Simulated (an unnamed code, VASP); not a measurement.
## AlP in two plane-wave programs

Aim: how closely do two programs agree when they are given the same cell, functional and k mesh? The cell is taken from a series of runs on this material, whose earlier steps may have relaxed, scaled, displaced or heated it; both programs get it as it stands.

Method: plane waves, with VASP 6.6.1 beside it; PBE, in the unnamed code.

## (1) Starting point

The cell holds 2 atoms: 1 Al and 1 P. Its edges and angles: a = 3.939 Å, b = 4.088 Å, c = 24.400 Å, α = 90.0°, β = 90.0°, γ = 118.8°. Vacuum lies along c.

Structure file:

```
Al P
1.0
     3.93920    0.00000    0.00000
    -1.96960    3.58202    0.00000
     0.00000    0.00000   24.40000
Al P
1 1
Cartesian
  0.0000 2.4038 10.0000
  1.9696 1.1782 10.0000
```

## (2) VASP: zone-centre phonons, PBE

Second derivatives magnify differences that forces hide, and they need a tight electronic threshold.

Lines of VASP's logs that name or quote its potential files are left out.

The input, INCAR:

```
SYSTEM = AlP
PREC = Accurate
ENCUT = 500
EDIFF = 1E-08
NELM = 120
ISMEAR = 0
SIGMA = 0.01
LREAL = .FALSE.
ALGO = Normal
GGA = PE
NBANDS = 10
LORBIT = 11
LWAVE = .FALSE.
LCHARG = .FALSE.
ISIF = 2
LDIPOL = .TRUE.
IDIPOL = 3
DIPOL = 0.5 0.5 0.41
LVHAR = .TRUE.
IBRION = 8
LASPH = .TRUE.
GGA_COMPAT = .FALSE.
EFERMI = MIDGAP
NELMDL = -8
KPAR = 2
```

The input, POSCAR:

```
AlP
1.0
    3.9391964368      0.0000000000      0.0000000000
   -1.9695982184      3.5820163938      0.0000000000
    0.0000000000      0.0000000000     24.4000000000
Al P
1 1
Direct
    0.3355375135      0.6710750270      0.4098360656
    0.6644624865      0.3289249730      0.4098360656
```

The input, KPOINTS:

```
Automatic mesh
0
Gamma
9 9 1
0 0 0
```

The projector-augmented-wave data sets are Al and P (PBE family, release 64).

Command:

```
> mpirun -np 2 vasp_std
```

Numbers of over 12 decimals in the logs are rounded to 6 here.

Output:

```text
[banner, memory and clock lines left out]
running    2 mpi-ranks, on    1 nodes
 distrk:  each k-point on    1 cores,    2 groups
 distr:  one band on    1 cores,    1 groups

 POSCAR found type information on POSCAR AlP
 POSCAR found :  2 types and       2 ions
 LDA part: xc-table for (Slater+PW92), standard interpolation
 POSCAR, INCAR and KPOINTS ok, starting setup
 FFT: planning ... GRIDC
 FFT: planning ... GRID_SOFT
 FFT: planning ... GRID
 WAVECAR not read
 entering main loop
       N       E                     dE             d eps       ncg     rms          rms(c)
DAV:   1     0.423426560215E+02    0.42343E+02   -0.21483E+03   500   0.477E+02
DAV:   2    -0.444009208239E+01   -0.46783E+02   -0.42768E+02   728   0.777E+01
DAV:   3    -0.978760432981E+01   -0.53475E+01   -0.53368E+01   702   0.331E+01
DAV:   4    -0.989269753403E+01   -0.10509E+00   -0.10507E+00   776   0.584E+00
DAV:   5    -0.989332932991E+01   -0.63180E-03   -0.63178E-03   794   0.473E-01
DAV:   6    -0.989333412805E+01   -0.47981E-05   -0.47981E-05   812   0.396E-02
DAV:   7    -0.989333418061E+01   -0.52563E-07   -0.52551E-07   786   0.387E-03
DAV:   8    -0.989333418250E+01   -0.18900E-08   -0.19095E-08   804   0.526E-04    0.438E+00
DAV:   9    -0.933028534808E+01    0.56305E+00   -0.15171E+00   624   0.429E+00    0.264E+00
DAV:  10    -0.926534757639E+01    0.64938E-01   -0.35550E-01   742   0.229E+00    0.142E+00
DAV:  11    -0.925764459347E+01    0.77030E-02   -0.44419E-02   800   0.963E-01    0.520E-01
DAV:  12    -0.925742977008E+01    0.21482E-03   -0.34151E-03   686   0.267E-01    0.160E-01
DAV:  13    -0.925637279221E+01    0.10570E-02   -0.15174E-03   740   0.160E-01    0.554E-02
DAV:  14    -0.925631446147E+01    0.58331E-04   -0.11549E-04   756   0.484E-02    0.321E-02
[...]
DAV:  21    -0.925758047716E+01   -0.35820E-04   -0.24130E-06   698   0.433E-03    0.114E-03
DAV:  22    -0.925758675975E+01   -0.62826E-05   -0.82773E-08   808   0.100E-03    0.583E-04
DAV:  23    -0.925759252806E+01   -0.57683E-05   -0.19466E-07   664   0.122E-03    0.303E-04
DAV:  24    -0.925759318667E+01   -0.65861E-06   -0.10731E-08   774   0.317E-04    0.132E-04
DAV:  25    -0.925759353394E+01   -0.34727E-06   -0.68344E-09   640   0.236E-04    0.937E-05
DAV:  26    -0.925759355342E+01   -0.19481E-07   -0.13706E-10   782   0.648E-05    0.313E-05
DAV:  27    -0.925759356539E+01   -0.11966E-07   -0.61352E-11   584   0.383E-05    0.177E-05
DAV:  28    -0.925759356793E+01   -0.25412E-08    0.46925E-11   724   0.155E-05
   1 F= -.92575936E+01 E0= -.92575936E+01  d E =0.000000E+00
 Linear response reoptimize wavefunctions to high precision
DAV:   1    -0.925759356843E+01   -0.50238E-09    0.60709E-11   620   0.668E-06
DAV:   2    -0.925759356840E+01    0.35470E-10    0.64344E-11   722   0.871E-07
 Linear response DOF=           6
 Linear response progress:
  Degree of freedom:   1/  6
       N       E                     dE             d eps       ncg     rms          rms(c)
RMM:   1    -0.733282019986E-02   -0.73328E-02    0.91294E-03  1918   0.615E-01
RMM:   2    -0.660562805827E-02    0.72719E-03   -0.68218E-04  1363   0.158E-01    0.805E-02
RMM:   3    -0.648887927206E-02    0.11675E-03   -0.10653E-04  1298   0.534E-02    0.461E-02
RMM:   4    -0.645364819747E-02    0.35231E-04   -0.85081E-05  1382   0.478E-02    0.885E-03
RMM:   5    -0.643053224400E-02    0.23116E-04   -0.75924E-06  1412   0.154E-02    0.181E-03
RMM:   6    -0.642534338552E-02    0.51889E-05   -0.37000E-07  1439   0.374E-03    0.113E-03
RMM:   7    -0.642060862514E-02    0.47348E-05   -0.10098E-07  1408   0.186E-03    0.173E-04
RMM:   8    -0.642028750451E-02    0.32112E-06   -0.37968E-09  1580   0.399E-04    0.100E-04
RMM:   9    -0.642009437945E-02    0.19313E-06   -0.11574E-09  1470   0.153E-04    0.445E-05
RMM:  10    -0.642006813836E-02    0.26241E-07   -0.65791E-10  1462   0.987E-05    0.869E-06
RMM:  11    -0.642001043345E-02    0.57705E-07   -0.45156E-10  1564   0.405E-05    0.392E-06
RMM:  12    -0.642001956828E-02   -0.91348E-08   -0.81812E-10  1657   0.240E-05    0.127E-06
 first order change of Fermi-energy   0.28708E-03
 force on displaced ion       1 direction 1 : -11.990   0.004   0.000
 Linear response progress:
  Degree of freedom:   2/  6
       N       E                     dE             d eps       ncg     rms          rms(c)
RMM:   1    -0.757500441820E-02   -0.75750E-02    0.10562E-02  1160   0.625E-01
RMM:   2    -0.681887164122E-02    0.75613E-03   -0.70057E-04   832   0.159E-01    0.824E-02
RMM:   3    -0.670960009600E-02    0.10927E-03   -0.11819E-04   798   0.547E-02    0.466E-02
RMM:   4    -0.668516067283E-02    0.24439E-04   -0.88876E-05   865   0.475E-02    0.935E-03
RMM:   5    -0.666181302857E-02    0.23348E-04   -0.81921E-06   880   0.159E-02    0.171E-03
RMM:   6    -0.665760322335E-02    0.42098E-05   -0.31531E-07   914   0.362E-03    0.115E-03
RMM:   7    -0.665340896697E-02    0.41943E-05   -0.10810E-07   914   0.177E-03    0.198E-04
RMM:   8    -0.665299173277E-02    0.41723E-06   -0.95231E-09   970   0.429E-04    0.109E-04
RMM:   9    -0.665276670627E-02    0.22503E-06   -0.16154E-09   947   0.193E-04    0.417E-05
RMM:  10    -0.665277110069E-02   -0.43944E-08   -0.88612E-10   977   0.914E-05    0.185E-05
 first order change of Fermi-energy   0.19292E-01
[...]
RMM:  10    -0.923868264596E-02    0.16451E-05   -0.30944E-07  1044   0.132E-03    0.192E-04
RMM:  11    -0.923623118991E-02    0.24515E-05   -0.27340E-07  1071   0.113E-03    0.616E-05
RMM:  12    -0.923558767859E-02    0.64351E-06   -0.15507E-08  1043   0.313E-04    0.459E-05
RMM:  13    -0.923503108795E-02    0.55659E-06   -0.14472E-08  1056   0.293E-04    0.150E-05
RMM:  14    -0.923501250583E-02    0.18582E-07   -0.10917E-09  1042   0.823E-05    0.115E-05
RMM:  15    -0.923518666406E-02   -0.17416E-06   -0.67549E-10  1036   0.633E-05    0.853E-06
RMM:  16    -0.923551003044E-02   -0.32337E-06   -0.70725E-10  1046   0.344E-05    0.282E-06
RMM:  17    -0.923569668776E-02   -0.18666E-06   -0.80366E-10  1045   0.233E-05    0.217E-06
RMM:  18    -0.923584120223E-02   -0.14451E-06   -0.23814E-09   997   0.214E-05    0.994E-07
RMM:  19    -0.923585217591E-02   -0.10974E-07   -0.30065E-09   946   0.131E-05    0.416E-07
RMM:  20    -0.923585981159E-02   -0.76357E-08   -0.16653E-09   881   0.116E-05    0.133E-07
 first order change of Fermi-energy   0.46888E-01
 force on displaced ion       1 direction 3 :  -0.000   0.000   1.772
 Linear response progress:
  Degree of freedom:   4/  6
       N       E                     dE             d eps       ncg     rms          rms(c)
RMM:   1    -0.490320516952E-01   -0.49032E-01    0.67128E-02  1857   0.148E+00
RMM:   2    -0.494839919163E-01   -0.45194E-03   -0.17866E-03  1335   0.273E-01    0.129E-01
RMM:   3    -0.497203463881E-01   -0.23635E-03   -0.37216E-04  1242   0.953E-02    0.636E-02
RMM:   4    -0.501553138612E-01   -0.43497E-03   -0.20338E-04  1288   0.617E-02    0.168E-02
RMM:   5    -0.502151924047E-01   -0.59879E-04   -0.11884E-05  1413   0.215E-02    0.835E-03
RMM:   6    -0.502001161148E-01    0.15076E-04   -0.51302E-07  1511   0.468E-03    0.641E-03
RMM:   7    -0.502042442848E-01   -0.41282E-05   -0.18374E-07  1384   0.253E-03    0.849E-04
RMM:   8    -0.502071638059E-01   -0.29195E-05   -0.23758E-08  1454   0.702E-04    0.279E-04
RMM:   9    -0.502074462356E-01   -0.28243E-06   -0.71410E-09  1429   0.396E-04    0.125E-04
RMM:  10    -0.502076892300E-01   -0.24299E-06    0.92910E-10  1598   0.117E-04    0.284E-05
RMM:  11    -0.502077997307E-01   -0.11050E-06    0.11125E-08  1476   0.646E-05    0.157E-05
RMM:  12    -0.502077689069E-01    0.30824E-07    0.10175E-08  1684   0.461E-05    0.441E-06
RMM:  13    -0.502077738056E-01   -0.48987E-08    0.23478E-08  1507   0.432E-05    0.737E-07
 first order change of Fermi-energy  -0.60531E-03
 force on displaced ion       2 direction 1 : -11.991   0.008   0.000
 Linear response progress:
  Degree of freedom:   5/  6
       N       E                     dE             d eps       ncg     rms          rms(c)
RMM:   1    -0.499691940389E-01   -0.49969E-01    0.69163E-02  1133   0.148E+00
RMM:   2    -0.502132654539E-01   -0.24407E-03   -0.18376E-03   829   0.277E-01    0.137E-01
RMM:   3    -0.504130336852E-01   -0.19977E-03   -0.46390E-04   747   0.103E-01    0.661E-02
RMM:   4    -0.508467347277E-01   -0.43370E-03   -0.23839E-04   795   0.659E-02    0.175E-02
RMM:   5    -0.508948568136E-01   -0.48122E-04   -0.14236E-05   873   0.233E-02    0.857E-03
RMM:   6    -0.508829080554E-01    0.11949E-04   -0.51443E-07   967   0.497E-03    0.685E-03
RMM:   7    -0.508861632607E-01   -0.32552E-05   -0.19216E-07   909   0.240E-03    0.981E-04
RMM:   8    -0.508915865726E-01   -0.54233E-05   -0.72478E-08   916   0.107E-03    0.270E-04
RMM:   9    -0.508923034848E-01   -0.71691E-06   -0.88054E-09   964   0.526E-04    0.102E-04
RMM:  10    -0.508925221646E-01   -0.21868E-06   -0.13563E-09   982   0.136E-04    0.395E-05
RMM:  11    -0.508925736768E-01   -0.51512E-07   -0.33763E-10   999   0.856E-05    0.129E-05
RMM:  12    -0.508925271188E-01    0.46558E-07    0.12464E-08  1033   0.728E-05    0.111E-05
RMM:  13    -0.508925378595E-01   -0.10741E-07    0.52378E-08  1031   0.959E-05    0.549E-06
RMM:  14    -0.508925365111E-01    0.13484E-08    0.10233E-07  1064   0.582E-05    0.375E-06
RMM:  15    -0.508925244202E-01    0.12091E-07    0.54604E-08  1052   0.566E-05    0.203E-06
RMM:  16    -0.508925262496E-01   -0.18294E-08    0.11101E-07  1024   0.511E-05    0.173E-06
RMM:  17    -0.508925236908E-01    0.25588E-08   -0.46787E-08  1034   0.534E-05    0.480E-07
 first order change of Fermi-energy  -0.14246E-01
 force on displaced ion       2 direction 2 :   0.000 -11.318   0.000
 Linear response progress:
  Degree of freedom:   6/  6
       N       E                     dE             d eps       ncg     rms          rms(c)
RMM:   1    -0.604550824864E-01   -0.60455E-01    0.13777E-02  1168   0.117E+00
RMM:   2    -0.604732460487E-01   -0.18164E-04   -0.12242E-03   893   0.209E-01    0.574E-02
RMM:   3    -0.602850226754E-01    0.18822E-03   -0.28770E-04   856   0.694E-02    0.369E-02
RMM:   4    -0.603831113144E-01   -0.98089E-04   -0.74486E-05   913   0.301E-02    0.140E-02
RMM:   5    -0.605302703809E-01   -0.14716E-03   -0.35281E-06   885   0.106E-02    0.444E-03
RMM:   6    -0.606378514701E-01   -0.10758E-03   -0.23717E-06  1000   0.699E-03    0.265E-03
RMM:   7    -0.606948462128E-01   -0.56995E-04   -0.21892E-06   998   0.498E-03    0.852E-04
RMM:   8    -0.607079223963E-01   -0.13076E-04   -0.91291E-07   976   0.248E-03    0.707E-04
RMM:   9    -0.607118920296E-01   -0.39696E-05   -0.75676E-07  1009   0.194E-03    0.222E-04
RMM:  10    -0.607061456866E-01    0.57463E-05   -0.43670E-07  1021   0.140E-03    0.136E-04
RMM:  11    -0.607053536409E-01    0.79205E-06   -0.35249E-08  1016   0.468E-04    0.565E-05
RMM:  12    -0.607037712685E-01    0.15824E-05   -0.37081E-08  1036   0.420E-04    0.347E-05
RMM:  13    -0.607031843390E-01    0.58693E-06   -0.16544E-09  1015   0.137E-04    0.189E-05
RMM:  14    -0.607027081683E-01    0.47617E-06    0.16890E-09  1041   0.141E-04    0.826E-06
RMM:  15    -0.607029203632E-01   -0.21219E-06    0.86177E-09  1041   0.666E-05    0.409E-06
RMM:  16    -0.607032494837E-01   -0.32912E-06    0.41741E-09  1035   0.704E-05    0.327E-06
RMM:  17    -0.607034874804E-01   -0.23800E-06    0.84882E-09  1025   0.531E-05    0.164E-06
RMM:  18    -0.607037165120E-01   -0.22903E-06   -0.58644E-08   999   0.515E-05    0.144E-06
RMM:  19    -0.607037817391E-01   -0.65227E-07   -0.16099E-08   937   0.490E-05    0.230E-07
RMM:  20    -0.607037909240E-01   -0.91849E-08   -0.33987E-08   870   0.469E-05    0.164E-07
 first order change of Fermi-energy   0.87956E-01
 force on displaced ion       2 direction 3 :   0.000  -0.001  -4.281
 Linear response finished
```

Parts of OUTCAR (step 2):

```text
ion  position               nearest neighbor table
   1  0.336  0.671  0.410-   2 2.32   2 2.32   2 2.36
   2  0.664  0.329  0.410-   1 2.32   1 2.32   1 2.36

  LATTYP: Found a base centered orthorhombic cell.
 ALAT       =     3.9391964368
 B/A-ratio  =     1.8186533478
 C/A-ratio  =     6.1941566996

 Subroutine GETGRP returns: Found  4 space group operations
 (whereof  2 operations were pure point group operations)

The static configuration has the point symmetry C_1h.
 The point group associated with its full space group is C_2v.

 Found     25 irreducible k-points:

   k-points           NKPTS =     25   k-points in BZ     NKDIM =     25   number of bands    NBANDS=     10

   dimension x,y,z NGX =    30 NGY =   30 NGZ =  180
   dimension x,y,z NGXF=    60 NGYF=   60 NGZF=  360

   ENCUT  =  500.0 eV  36.75 Ry    6.06 a.u.   7.18  7.45 44.49*2*pi/ulx,y,z

   NELECT =       8.0000    total number of electrons

 k-points in reciprocal lattice and weights: Automatic mesh
   0.00000000  0.00000000  0.00000000       0.012
   0.11111111 -0.00000000  0.00000000       0.049
   0.22222222  0.00000000  0.00000000       0.049
   0.33333333  0.00000000  0.00000000       0.049
   0.44444444  0.00000000  0.00000000       0.049
   0.00000000  0.11111111  0.00000000       0.025
   0.11111111  0.11111111  0.00000000       0.049
   0.22222222  0.11111111  0.00000000       0.049
   0.33333333  0.11111111  0.00000000       0.049
[...]
0.00000000  0.44444444  0.00000000       0.025
   0.11111111  0.44444444  0.00000000       0.025

 dipolmoment           0.000000      0.000000      0.000000 electrons x Angstroem

 average (electrostatic) potential at core
       1 -84.4764       2 -91.4172

  Total       -1.2164778     -2.9747771     -0.0048488      0.0000000      0.0000000      0.0000000
  in kB       -5.6609555    -13.8433111     -0.0225642      0.0000000      0.0000000      0.0000000
  external PRESSURE =      -6.5089436 kB  Pullay stress =       0.0000000 kB

  energy-cutoff  :      500.00
  volume of cell :      344.29
      direct lattice vectors                 reciprocal lattice vectors
     3.939196437  0.000000000  0.000000000     0.253858881  0.139586184  0.000000000
    -1.969598218  3.582016394  0.000000000     0.000000000  0.279172368  0.000000000
     0.000000000  0.000000000 24.400000000     0.000000000  0.000000000  0.040983607

 POSITION                                       TOTAL-FORCE (eV/Angst)
 -----------------------------------------------------------------------------------
      0.00000      2.40380     10.00000        -0.000000     -0.000509      0.000000
      1.96960      1.17821     10.00000         0.000000      0.000509      0.000000
 -----------------------------------------------------------------------------------
    total drift:                                0.000000      0.000006      0.000003

 Eigenvectors and eigenvalues of the dynamical matrix
 ----------------------------------------------------

   1 f  =   14.255607 THz    89.570623 2PiTHz  475.515877 cm-1    58.956428 meV
             X         Y         Z           dx          dy          dz
      0.000000  2.403802 10.000000    -0.731048    0.000000    0.000000
      1.969598  1.178215 10.000000     0.682326   -0.000000    0.000000

   2 f  =   13.848316 THz    87.011535 2PiTHz  461.930097 cm-1    57.272007 meV
             X         Y         Z           dx          dy          dz
      0.000000  2.403802 10.000000     0.000000    0.730977    0.000000
      1.969598  1.178215 10.000000    -0.000000   -0.682402    0.000000

   3 f  =    5.994947 THz    37.667363 2PiTHz  199.969908 cm-1    24.793098 meV
             X         Y         Z           dx          dy          dz
      0.000000  2.403802 10.000000     0.000000    0.000000   -0.199894
      1.969598  1.178215 10.000000     0.000000    0.000000    0.979818

   4 f/i=    0.000247 THz     0.001552 2PiTHz    0.008237 cm-1     0.001021 meV
             X         Y         Z           dx          dy          dz
      0.000000  2.403802 10.000000     0.682326    0.000000    0.000000
      1.969598  1.178215 10.000000     0.731048    0.000000    0.000000

   5 f/i=    0.001683 THz     0.010573 2PiTHz    0.056128 cm-1     0.006959 meV
             X         Y         Z           dx          dy          dz
      0.000000  2.403802 10.000000    -0.000000    0.682402    0.000000
      1.969598  1.178215 10.000000    -0.000000    0.730977    0.000000

   6 f/i=    4.267414 THz    26.812952 2PiTHz  142.345603 cm-1    17.648598 meV
             X         Y         Z           dx          dy          dz
      0.000000  2.403802 10.000000     0.000000    0.000000    0.979818
      1.969598  1.178215 10.000000     0.000000    0.000000    0.199894

 ELASTIC MODULI CONTR FROM IONIC RELAXATION (kBar)
 Direction    XX          YY          ZZ          XY          YZ          ZX
 --------------------------------------------------------------------------------
 XX         -28.7000     16.3077     -0.0122      0.0000      0.0000      0.0000
 YY          16.3077     -9.2663      0.0069      0.0000     -0.0000      0.0000
 ZZ          -0.0122      0.0069     -0.0000      0.0000      0.0000      0.0000
 XY           0.0000      0.0000      0.0000    -27.5455      0.0000      0.0000
 YZ           0.0000     -0.0000      0.0000      0.0000     -0.0000      0.0000
 ZX           0.0000      0.0000      0.0000      0.0000      0.0000      0.0000
 --------------------------------------------------------------------------------

 vacuum level on the upper side and lower side of the slab         1.207         1.207
```

The gap is read on the k-mesh alone, so it is an upper bound where the band edges lie off the mesh.

## A fault in the set-up: the dipole correction in a response run

The input of VASP's phonon run in step 2 combines linear response (IBRION = 8) with the dipole correction (LDIPOL). VASP doesn't warn of that, but in this version the combination can spoil the modes that move atoms along the normal. The modes show it: a free slab can be moved in any direction at no cost, so three of them must be zero, yet only two lie within 10 cm⁻¹ of zero.

The rerun leaves the dipole correction out. Changes to INCAR:

```diff
-LDIPOL = .TRUE.
-IDIPOL = 3
-DIPOL = 0.5 0.5 0.41
-LVHAR = .TRUE.
-KPAR = 2
+KPAR = 4
```

KPAR shares the k points among the ranks. The runs side by side:

| run | LDIPOL |
| --- | --- |
| first run | on |
| rerun | off |
| finite displacements | on |

The modes in cm⁻¹, with imaginary ones negative and each column sorted, so that a row need not be the same vibration throughout:

| no. | first run | rerun | finite displacements |
| --- | --- | --- | --- |
| 1 | -142.3 | -0.1 | -0.1 |
| 2 | -0.1 | -0.1 | 0.0 |
| 3 | 0.0 | 0.0 | 0.0 |
| 4 | 200.0 | 94.9 | 96.9 |
| 5 | 461.9 | 461.9 | 461.9 |
| 6 | 475.5 | 475.5 | 475.6 |

Finite displacements (IBRION = 6) are an independent check, and do work with the dipole correction. Row by row, the rerun and that check differ by at most 2.1 cm⁻¹. Differences are taken before rounding. The first run was on 2 MPI ranks of Intel Xeon Platinum 8375C at 2.90GHz (Ice Lake), shared host. The new runs used another build of VASP 6.6.1, on 4 MPI ranks of AMD EPYC (Zen 3) in a virtual machine, shared host.

Row by row, the first run and the rerun differ most at no. 1 (-142.3 against -0.1 cm⁻¹) and no. 4 (200.0 against 94.9 cm⁻¹). The new values replace the first ones. The other numbers above are still those of the first settings.

[end of part 1 of 2]

[Lines on the potential files, build, host, timing and source positions are cut from VASP's logs without a mark.]

[Logs are printed without paths, hosts, clocks, repeated set-up lines and the standing remarks that a program may print on its own settings, such as how far it seeks lower states.]

[Hosts, paths, dates, database ids (printed as entryN), source tags and the programs' standing remarks are cut or masked in the printed files.]

[VASP runs that did not converge can be left out without a line of their own.]
